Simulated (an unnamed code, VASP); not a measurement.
# MoS2: VASP beside the unnamed code, part 2 of 2

Aim: how closely do two programs agree when they are given the same cell, functional and k mesh? The cell is taken from a series of runs on this material, whose earlier steps may have relaxed, scaled, displaced or heated it; both programs get it as it stands.

VASP 6.6.1 and the unnamed code.

So far: Set-up; VASP: zone-centre phonons, PBEsol, pair 1.

### Step 3. The unnamed code: zone-centre phonons, PBEsol, pair 1

Level of this step: the unnamed code beside VASP: Kohn-Sham DFT, plane waves, PBEsol (unnamed code).

The unnamed code runs on its PAW soft_1 files.

The same cell, functional, mesh and smearing now go to the unnamed code, which takes its cutoff from its data sets.

Contents of input.yaml:

```yaml
crystal:
  lattice:
    - [3.112039593, 0.0, 0.0]
    - [-1.5560197965, 2.7490074521, 0.0]
    - [0.0, 0.0, 29.504]
  atoms:
    - { symbol: Mo, position: [0.0, 0.0, 0.3389370933] }
    - { symbol: S, position: [0.3310328839, 0.6620657678, 0.3927805986] }
    - { symbol: S, position: [0.6689671161, 0.3379342322, 0.285093588] }
  periodic: [true, true, false]
kpoints:
  mp_grid: { grid: [15, 15, 1] }
hamiltonian:
  xc: pbesol
  pseudopotentials: { kind: paw, paw: { folder: soft_1 }, xc_functional: pbe }
scf:
  occupations: { method: methfessel_paxton, width: 0.2 }
output:
  eigenvalues: true
phonons:
  method: dfpt
```

Launch:

```bash
dft run input.yaml --threads 4 --pin off --max-ram 16384MiB --backend cpu --events-out ev --progress --plain --runs-dir out
```

Numbers of over 12 decimals in the logs are rounded to 6 here.

Output:

```text
Warning: crystal.symmetry: narrowed to the stabiliser of the run's FFT grids — unitary ops 4 → 2. A phonons.method: dfpt run fills in the rows of the dynamical matrix that it does not solve by its symmetry operations, which is exact only for operations that map its FFT grids onto themselves: filled in by any other, the frequencies could depend on the order in which like atoms are typed, or, by more than the grids' own error, on where the crystal sits among the grids' points. Excluded: 2 operations. The run can therefore solve more perturbations, solve them on more k-points, or both, and cost more. [rest of the remark cut]
Engine: dft, aarch64-unknown-linux-gnu
Pseudopotentials: kind: paw
Pseudopotential: Mo, paw, valence charge 14, recommended cutoff 420 eV (normal), soft_1/Mo.paw
Pseudopotential: S, paw, valence charge 6, recommended cutoff 420 eV (normal), soft_1/S.paw
Functional definition: PBEsol
  exchange = pbesol_x
  correlation = pbesol_c
Crystal: 3 atoms, lattice volume = 252.407 Å³
Basis set: ecut = 420 eV, 4923 PW (Γ), exchange–correlation on 48×48×400 points (8 copies of the dense FFT grid, shifted against one another)
Bands: 17, of which v1, the nominal top of the filled ones, is band 13 counted from 1 (12 counted from 0)
Symmetry: 4 space group operations
k-points: 64 of 225 (irreducible under 2 space group operations, time reversal used)
Non-local potential: Mo, projectors of the file, l = 0: 3, l = 1: 2, l = 2: 2, l = 3: 1
Non-local potential: S, projectors of the file, l = 0: 2, l = 1: 2, l = 2: 1
PAW form: soft (Blöchl's): semilocal exchange-correlation on the pseudo side does not see the compensation charge
PAW frozen core: Mo, regenerated for the run's functional, and the local potential with it (the file was generated under x = pbe(κ = 0.804, μ = 0.219515), c = pbe(β = 0.066725))
PAW frozen core: S, regenerated for the run's functional, and the local potential with it (the file was generated under x = pbe(κ = 0.804, μ = 0.219515), c = pbe(β = 0.066725))
PAW one-centre angular grid: Mo, 590 points (default); XC on 64 Gauss nodes
PAW one-centre angular grid: S, 110 points (default); XC on 64 Gauss nodes
Initial density: superposition of atomic densities (neutral atoms: chi_scale 0, normalization atom)
Initial wavefunctions: pseudopotential atomic-orbital guess
Functional: x = pbesol(κ = 0.804, μ = 0.123457), c = pbesol(β = 0.046)
SCF iter   1: F=—  HF=-6670.842813 eV  |F-HF|=—  |Δ(HF+E_count)|=         —  Δρ=4.10e-2  dr2=6.87e0  ethr=3.10e-3  ⟨swp⟩=16.2  Hψ=11843  notcnv=0
preconditioner: auto → LDOS  [metal: Δε(μ)=0.063 eV  Ē_g=8.807 eV  σ=0.200 eV  W_gap=0.26  n_scr=16 (ndim 8)  ℏωp=9.9 eV  f_vac=0.754  D(μ)=1.30/eV (n_scr^D=8)  β→1.0]
SCF iter   2: F=—  HF=-6669.818341 eV  |F-HF|=—  |Δ(HF+E_count)|=    1.02e0  S|Δr|=    0.00e0  Δρ=2.74e-2  dr2=2.24e0  ethr=3.10e-3  ⟨swp⟩=4.7  Hψ=3934  notcnv=0
SCF iter   3: F=—  HF=-6669.335287 eV  |F-HF|=—  |Δ(HF+E_count)|=   4.83e-1  S|Δr|=    0.00e0  Δρ=6.06e-3  dr2=1.51e-1  ethr=3.10e-3  ⟨swp⟩=3.1  Hψ=3104  notcnv=0
SCF iter   4: F=—  HF=-6669.310782 eV  |F-HF|=—  |Δ(HF+E_count)|=   2.45e-2  S|Δr|=    0.00e0  Δρ=8.21e-4  dr2=2.17e-3  ethr=5.81e-4  ⟨swp⟩=3.2  Hψ=2503  notcnv=0
SCF iter   5: F=—  HF=-6669.310469 eV  |F-HF|=—  |Δ(HF+E_count)|=   3.13e-4  S|Δr|=    0.00e0  Δρ=2.51e-4  dr2=7.65e-5  ethr=8.33e-6  ⟨swp⟩=3.8  Hψ=2741  notcnv=0
SCF iter   6: F=—  HF=-6669.310536 eV  |F-HF|=—  |Δ(HF+E_count)|=   6.72e-5  S|Δr|=    0.00e0  Δρ=6.61e-5  dr2=5.40e-6  ethr=2.94e-7  ⟨swp⟩=3.7  Hψ=2844  notcnv=0
SCF iter   7: F=—  HF=-6669.310550 eV  |F-HF|=—  |Δ(HF+E_count)|=   1.38e-5  S|Δr|=    0.00e0  Δρ=1.30e-5  dr2=2.06e-7  ethr=2.08e-8  ⟨swp⟩=2.9  Hψ=2213  notcnv=0
SCF iter   8: F=—  HF=-6669.310422 eV  |F-HF|=—  |Δ(HF+E_count)|=   1.28e-4  S|Δr|=    0.00e0  Δρ=1.75e-6  dr2=7.63e-9  ethr=7.93e-10  ⟨swp⟩=3.4  Hψ=2584  notcnv=0
SCF iter   9: F=—  HF=-6669.310422 eV  |F-HF|=—  |Δ(HF+E_count)|=   1.64e-8  S|Δr|=    0.00e0  Δρ=3.15e-7  dr2=2.01e-10  ethr=2.94e-11  ⟨swp⟩=4.0  Hψ=2995  notcnv=0
SCF iter  10: F=—  HF=-6669.310422 eV  |F-HF|=—  |Δ(HF+E_count)|=   3.19e-9  S|Δr|=    0.00e0  Δρ=7.83e-8  dr2=1.06e-11  ethr=1.00e-12  ⟨swp⟩=16.6  Hψ=10709  notcnv=0
SCF iter  11: F=-6669.310422 eV  HF=-6669.310422 eV  |F-HF|=8.19e-11  |Δ(HF+E_count)|=  6.96e-10  S|Δr|=    0.00e0  Δρ=1.51e-8  dr2=3.94e-13  ethr=1.00e-12  ⟨swp⟩=9.8  Hψ=7018  notcnv=0
SCF 1 converged in 11 iterations: F = -6669.310422 eV  dr2 = 3.94e-13
  greatest PAW one-centre occupation: 0.999 electrons in one spin orbital (limit 2), on the Mo atom at site 0 (counted from 0), in its partial waves of l = 0
DFPT response loops at Γ: preconditioner auto → none (partly filled bands, converged f_vac=0.761); β = 0.50; Broyden in place of MSR1
SCF converged after 11 iterations
Stability not checked: this state was not tested for a lower state beside it, because cold or Methfessel-Paxton smearing, or corrected tetrahedra, fill the levels in a way that the test cannot read (fill_not_monotonic; see scf.lower_state_search)
Free energy (F): -6669.310422 eV
Harris-Foulkes:  -6669.310422 eV  (|F-HF|=8.19e-11)
Internal energy: -6669.307546 eV  (E = F + TS)
E sigma→0 (E₀):  -6669.309703 eV
Entropy (-TS):   -0.002876 eV (-0.959 meV/atom)
Fermi energy:    -5.079928 eV
--- Per-component energies (eV) ---
  E_band       = -577.286893
  E_kinetic    = 633.599843
  E_local      = -44183.267587  (includes V_loc(G=0)·N_el)
  E_nonlocal   = 219.343443
  E_hartree    = 21658.558738
  E_xc         = -351.132191
  E_vxc        = -384.234812  (∫ρ·V_xc dr)
  E_paw        = -4338.634236  (= ΣΔE_a)
  E_vpaw       = -179.845324  (= ΣTr[D̂ρ^β])
  E_aug_tail   = 0.000042  (compensation charges beyond the density's cutoff)
  E_ewald      = 19691.891205
  E_core_change = 0.333199  (= ΣΔE_core)
  E_smearing   = -0.002876  (= −TS)
  E_closure    = -0.000000  (closes the sum)
  Σ components = -6669.310422   (vs F -6669.310422, Δ=0.00e0)
--- Band table (eV; the first three rows and the last of 64) ---
  k-point 0: bands = [... 9 lower, -8.2005, -6.2109, -6.1235, -5.9347, -5.2821, -5.1214, -1.8502, -1.7866]
  k-point 1: bands = [... 9 lower, -7.9446, -6.5705, -6.2243, -6.1990, -5.1184, -4.8676, -2.1132, -1.8279]
  k-point 2: bands = [... 9 lower, -7.8086, -7.3167, -6.5973, -6.2906, -4.9069, -4.5007, -2.5820, -1.9004]
  k-point 63: bands = [... 9 lower, -9.2756, -9.0227, -8.0346, -5.4781, -4.9440, -3.2297, -2.9502, -0.9824]
--- Phonons (Γ-DFPT): 9 representative perturbations + reference, on 64 of 225 k-points (Σ response iterations 44) ---
  ASR residual: 2.023e-5 → 0.000e0 eV/Å²; symmetrization residual: 1.426e-5 eV/Å²
  The last average, over the group as it would stand without the narrowing to the FFT grids, took up to 2.085e-6 eV/Å² of the zone centre's force constants
  ASR residual per site (eV/Å²): 2.02e-5 1.40e-5 1.65e-5
  Γ frequencies (cm⁻¹): 0.00 0.00 0.00 214.60 236.37 260.62 261.85 358.26 402.64
  non-analytic LO–TO correction: not included (Born effective charges unavailable; polar crystals: no LO–TO splitting at Γ)
```

Run time: 75 s. Hardware: 4 threads of Arm Neoverse V2, shared host; peak memory 1.2 GiB.

### Step 4. Comparison

Known differences besides the potentials themselves: the unnamed code cuts the interaction across the vacuum, VASP repeats the sheet with a dipole correction (LDIPOL); the cutoff is 420 eV in the unnamed code and 500 eV in VASP; the unnamed code makes its cores anew for this functional, VASP keeps those of its PBE data sets. Total energies have different zeros and are not compared.

Both answers:

```csv
quantity,unnamed code,VASP,difference
frequency 1 of the sorted lists (cm⁻¹),0.0,-245.1,+245.1
```

That frequency is where the two lists differ most. Here are all the zone-centre modes by rising frequency (cm⁻¹; imaginary ones negative). Three are rigid translations and should lie at zero:

```csv
program,modes
unnamed code,"0.0, 0.0, 0.0, 214.6, 236.4, 260.6, 261.9, 358.3, 402.6"
VASP,"-245.1, -0.3, -0.3, 215.8, 236.8, 261.2, 263.5, 358.8, 442.9"
```

Not compared: the zone-centre modes one by one (VASP has an acoustic mode far from zero). Where the cell holds vacuum, a pressure given here is an average over it and none of the material.

### Step 5. The unnamed code: zone-centre phonons, PBEsol, pair 2

Second derivatives magnify differences that forces hide, and they need a tight electronic threshold.

The cell is taken from a series of runs on this material, whose earlier steps may have relaxed, scaled, displaced or heated it; both programs get it as it stands.

input.yaml, the sections that differ from step 3:

```yaml
crystal:
  lattice:
    - [3.2054007807, 0.0, 0.0]
    - [-1.6027003904, 2.6951053451, 0.0]
    - [0.0, 0.0, 29.504]
  atoms:
    - { symbol: Mo, position: [0.0, 0.0, 0.3389370933] }
    - { symbol: S, position: [0.3367845471, 0.6735690941, 0.3924753553] }
    - { symbol: S, position: [0.6632154529, 0.3264309059, 0.2853988313] }
  periodic: [true, true, false]
# kpoints, hamiltonian, scf, output, phonons: as in step 3
```

Output:

```text
[...]
Crystal: 3 atoms, lattice volume = 254.882 Å³
Basis set: ecut = 420 eV, 4971 PW (Γ), exchange–correlation on 48×48×400 points (8 copies of the dense FFT grid, shifted against one another)
Bands: 17, of which v1, the nominal top of the filled ones, is band 13 counted from 1 (12 counted from 0)
Symmetry: 4 space group operations
[...]
k-point 2: bands = [... 9 lower, -7.6400, -7.2004, -6.9192, -6.0910, -4.9256, -4.7336, -2.5219, -1.9921]
  k-point 63: bands = [... 9 lower, -9.3608, -9.0636, -7.9793, -5.4241, -4.8735, -3.5811, -2.8891, -1.0878]
[...]
ASR residual: 1.020e-4 → 0.000e0 eV/Å²; symmetrization residual: 1.345e-5 eV/Å²
[...]
ASR residual per site (eV/Å²): 1.02e-4 2.71e-5 2.76e-5
  Γ frequencies (cm⁻¹): 0.00 0.00 0.00 203.16 235.71 259.39 262.09 357.40 402.79
[...]
[key lines of the parts left out:]
SCF converged after 10 iterations
Free energy (F): -6669.298609 eV
Fermi energy:    -5.084986 eV
```

Wall time 73 s (4 threads of Arm Neoverse V2, shared host); peak memory 1.2 GiB.

### Step 6. VASP: zone-centre phonons, PBEsol, pair 2

The same cell, functional, mesh and smearing now go to VASP, with its own data sets.

Contents of INCAR:

```
SYSTEM = MoS2
PREC = Accurate
ENCUT = 500
EDIFF = 1E-08
NELM = 120
ISMEAR = 1
SIGMA = 0.2
LREAL = .FALSE.
ALGO = Normal
GGA = PS
NBANDS = 19
LASPH = .TRUE.
LORBIT = 11
LWAVE = .FALSE.
LCHARG = .FALSE.
ISIF = 2
LDIPOL = .TRUE.
IDIPOL = 3
DIPOL = 0.5 0.5 0.339
LVHAR = .TRUE.
IBRION = 8
GGA_COMPAT = .FALSE.
NELMDL = -8
KPAR = 2
```

Contents of POSCAR:

```
MoS2
1.0
    3.2054007807      0.0000000000      0.0000000000
   -1.6027003904      2.6951053451      0.0000000000
    0.0000000000      0.0000000000     29.5040000000
Mo S
1 2
Direct
    0.0000000000      0.0000000000      0.3389370933
    0.3367845471      0.6735690941      0.3924753553
    0.6632154529      0.3264309059      0.2853988313
```

Contents of KPOINTS:

```
Automatic mesh
0
Gamma
15 15 1
0 0 0
```

The projector-augmented-wave data sets are Mo_sv and S (PBE family, release 64).

Launch:

```bash
mpirun -np 2 vasp_std
```

Output:

```text
[banner, memory and clock lines left out]
running    2 mpi-ranks, on    1 nodes
[...]
[... a notice as in an earlier step ...]

 LDA part: xc-table for (Slater+PW92), standard interpolation
 POSCAR, INCAR and KPOINTS ok, starting setup
[...]
entering main loop
       N       E                     dE             d eps       ncg     rms          rms(c)
DAV:   1     0.147503546664E+03    0.14750E+03   -0.12739E+04  3432   0.100E+03
DAV:   2    -0.113300782694E+02   -0.15883E+03   -0.15594E+03  3451   0.215E+02
DAV:   3    -0.239600565083E+02   -0.12630E+02   -0.12516E+02  3290   0.562E+01
DAV:   4    -0.241303909915E+02   -0.17033E+00   -0.16924E+00  3300   0.712E+00
[...]
DAV:  28    -0.225477140299E+02   -0.11652E-06   -0.31241E-10  1937   0.108E-04    0.490E-05
DAV:  29    -0.225477140440E+02   -0.14067E-07    0.58619E-10  1773   0.481E-05    0.133E-05
DAV:  30    -0.225477140481E+02   -0.40754E-08    0.62525E-10  1574   0.238E-05
   1 F= -.22547714E+02 E0= -.22546905E+02  d E =-.242684E-02
[...]
RMM:  12    -0.911797272738E-01   -0.12862E-06    0.11816E-08  4646   0.340E-05    0.523E-06
RMM:  13    -0.911797653979E-01   -0.38124E-07    0.61007E-08  4491   0.198E-05    0.260E-06
RMM:  14    -0.911797555581E-01    0.98397E-08    0.30749E-08  4099   0.159E-05    0.158E-06
 first order change of Fermi-energy  -0.58897E-01
 force on displaced ion       2 direction 2 :   0.000  -6.023  -0.248
 Linear response progress:
  Degree of freedom:   6/  6
       N       E                     dE             d eps       ncg     rms          rms(c)
RMM:   1    -0.215583561270E+00   -0.21558E+00   -0.31051E-01  6324   0.235E+00
RMM:   2    -0.154067411729E+00    0.61516E-01   -0.25343E-02  4147   0.836E-01    0.426E-01
RMM:   3    -0.150222209195E+00    0.38452E-02   -0.23477E-02  4291   0.511E-01    0.325E-01
RMM:   4    -0.147670201614E+00    0.25520E-02   -0.23815E-03  3715   0.212E-01    0.155E-01
[...]
RMM:  25    -0.148377294332E+00   -0.25873E-07    0.69225E-07  3696   0.171E-05    0.310E-07
RMM:  26    -0.148377302204E+00   -0.78727E-08    0.70805E-07  3520   0.167E-05    0.167E-07
RMM:  27    -0.148377302954E+00   -0.74907E-09    0.67101E-07  3081   0.163E-05    0.662E-08
 first order change of Fermi-energy  -0.33940E+00
 force on displaced ion       2 direction 3 :   0.000  -0.264  -6.148
 Linear response finished
```

Parts of OUTCAR (step 6):

```text
  Total       -1.4315720      0.2416736     -0.0109996     -0.0000000     -0.0012766      0.0000000
  in kB       -8.9988042      1.5191507     -0.0691429     -0.0000000     -0.0080244      0.0000000
  external PRESSURE =      -2.5162655 kB  Pullay stress =       0.0000000 kB

 POSITION                                       TOTAL-FORCE (eV/Angst)
 -----------------------------------------------------------------------------------
      0.00000      0.00000     10.00000         0.000000      0.000000      0.000000
      0.00000      1.81534     11.57959         0.000000     -0.000418      0.003689
      1.60270      0.87977      8.42041        -0.000000      0.000418     -0.003689
 -----------------------------------------------------------------------------------
    total drift:                                0.000000     -0.000000      0.000023

[... 1 part as in an earlier step ...]

[... 1 further part left out ...]
```

### Step 7. Comparison

Compared:

```csv
quantity,unnamed code,VASP,difference
frequency 1 of the sorted lists (cm⁻¹),0.0,-243.0,+243.0
```

That frequency is where the two lists differ most. Here are all the zone-centre modes by rising frequency (cm⁻¹; imaginary ones negative). Three are rigid translations and should lie at zero:

```csv
program,modes
unnamed code,"0.0, 0.0, 0.0, 203.2, 235.7, 259.4, 262.1, 357.4, 402.8"
VASP,"-243.0, -0.4, -0.1, 208.0, 236.2, 259.3, 262.0, 357.7, 441.8"
```

Not compared: the zone-centre modes one by one (VASP has an acoustic mode far from zero). Where the cell holds vacuum, a pressure given here is an average over it and none of the material.

### Step 8. Outcome

```json
{
 "difference in frequency 1 of the sorted lists (zone-centre phonons, PBEsol, pair 1)": "245 cm⁻¹",
 "difference in frequency 1 of the sorted lists (zone-centre phonons, PBEsol, pair 2)": "243 cm⁻¹"
}
```

In words: The difference in frequency 1 of the sorted lists is 245 cm⁻¹ (zone-centre phonons, PBEsol, pair 1). What causes the difference of the zone-centre phonons, PBEsol, pair 1 pair stays open here. What causes the difference of the zone-centre phonons, PBEsol, pair 2 pair stays open here. Such differences can come from data sets, numerical settings and the points named under the comparisons, not from the functional's error against experiment.

### Going back: the dipole correction in a response run

The input of VASP's phonon run in step 6 combines linear response (IBRION = 8) with the dipole correction (LDIPOL). VASP doesn't warn of that, but in this version the combination can spoil the modes that move atoms along the normal. The modes show it: a free slab can be moved in any direction at no cost, so three of them must be zero, yet only two lie within 10 cm⁻¹ of zero.

The rerun leaves the dipole correction out. Changes to INCAR:

```diff
-LDIPOL = .TRUE.
-IDIPOL = 3
-DIPOL = 0.5 0.5 0.339
-LVHAR = .TRUE.
-KPAR = 2
+KPAR = 8
```

KPAR shares the k points among the ranks. The runs side by side:

| run | LDIPOL |
| --- | --- |
| first run | on |
| rerun | off |
| finite displacements | on |

The modes in cm⁻¹, with imaginary ones negative and each column sorted, so that a row need not be the same vibration throughout:

| no. | first run | rerun | finite displacements | unnamed code, unchanged |
| --- | --- | --- | --- | --- |
| 1 | -243.0 | -0.4 | -0.3 | 0.0 |
| 2 | -0.4 | -0.4 | -0.2 | 0.0 |
| 3 | -0.1 | 0.0 | 0.0 | 0.0 |
| 4 | 208.0 | 208.0 | 203.3 | 203.2 |
| 5 | 236.2 | 235.9 | 235.9 | 235.7 |
| 6 | 259.3 | 259.4 | 259.3 | 259.4 |
| 7 | 262.0 | 262.0 | 261.9 | 262.1 |
| 8 | 357.7 | 357.2 | 357.4 | 357.4 |
| 9 | 441.8 | 403.7 | 403.0 | 402.8 |

Finite displacements (IBRION = 6) are an independent check, and do work with the dipole correction. Row by row, the rerun and that check differ by at most 4.7 cm⁻¹. The first run was on 2 MPI ranks of AMD EPYC 9R45 (Zen 5), shared host. The new runs used another build of VASP 6.6.1, on 8 MPI ranks of AMD EPYC (Zen 4) in a virtual machine, shared host.

Other runs of this study shared this setting, and were rerun too (modes are numbered from the lowest):

| run | quantity | first | rerun |
| --- | --- | --- | --- |
| PBEsol phonon run, first cell vector 3.112 Å | mode 1 (cm⁻¹) | -245.1 | -0.3 |
|  | mode 9 (cm⁻¹) | 442.9 | 403.8 |

Row by row, the first run and the rerun differ most at no. 1 (-243.0 against -0.4 cm⁻¹) and no. 9 (441.8 against 403.7 cm⁻¹). Row by row, the rerun and the unnamed code differ by at most 4.9 cm⁻¹. These values supersede the first ones. Other numbers and conclusions above still rest on the first settings, and may be off too.

[Lines on the potential files, build, host, timing and source positions are cut from VASP's logs without a mark.]

[Logs are printed without paths, hosts, clocks, repeated set-up lines and the standing remarks that a program may print on its own settings, such as how far it seeks lower states.]

[Hosts, paths, dates, database ids (printed as entryN), source tags and the programs' standing remarks are cut or masked in the printed files.]

[VASP runs that did not converge can be left out without a line of their own.]
